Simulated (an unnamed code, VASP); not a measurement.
# Two plane-wave programs on MgO

```
CELL_PARAMETERS angstrom
3.30779 0.00000 0.00000
-1.65389 2.86463 0.00000
0.00000 0.00000 4.98288
ATOMIC_POSITIONS crystal
Mg 0.33333 0.66667 0.00216
Mg 0.66667 0.33333 0.50216
O 0.33333 0.66667 0.40244
O 0.66667 0.33333 0.90244
```

Alike in both runs: task single point; functional LDA; k mesh 9 × 9 × 6; occupations gaussian, width 0.05 eV; no spin polarisation.

|  | VASP | unnamed code |
| --- | --- | --- |
| version | VASP 6.6.1 | unnamed code |
| potentials or method | VASP PAW LDA potentials, release 64 (Mg_sv, O), cutoff 600 eV | scalar-relativistic, plane waves, PAW |
| valence electrons in the cell | 32 | 32 |

VASP gave:

- gap on the k mesh at the Fermi level (eV): 3.37
- least direct gap on the mesh (eV): 3.37
- rms of the force components (eV/Å): 0.019

Which values does the unnamed code return?

gap on the k mesh at the Fermi level (eV): 3.36; least direct gap on the mesh (eV): 3.36; rms of the force components (eV/Å): 0.023.

LDA's correlation is that of Perdew and Zunger in VASP and of Perdew and Wang (1992) in the unnamed code. Atom by atom the forces differ by 0.004 eV/Å (rms over components).

Noted on VASP's run: the cutoff is short for stress, so the pressure is rough.

Follow-up:

A setting needs another look in the VASP run above. ENCUT = 600 eV leaves little margin over the default cutoff (ENMAX) of the Mg_sv potential. An incomplete basis shows most in the stress, where it acts as a false pressure (Pulay stress), and so also in a relaxed cell. The usual choice for stresses is about 1.3 times the largest ENMAX.

So the calculation was run again with this line in the INCAR, all else as before:

```
ENCUT = 650
```

|  | first run | second run |
| --- | --- | --- |
| pressure (GPa) | -4.03 | -4.34 |
| gap on the k mesh (eV) | 3.37 | 3.37 |
| largest force on an atom (eV/Å) | 0.032 | 0.030 |

With the change the pressure falls by 0.31 GPa. As far as this setting goes, the second run's values are the better ones. The other settings and the input cell are as before, and weren't tested.

Both runs used VASP 6.6.1, the later one in a build with local bug fixes that don't change this comparison.

Command lines:

- VASP: `mpirun -np 1 vasp_std > vasp.out`
- unnamed code: `dft run input.yaml --threads 1 --pin off --max-ram 1228MiB --backend cpu --events-out ev --progress --plain --runs-dir out`
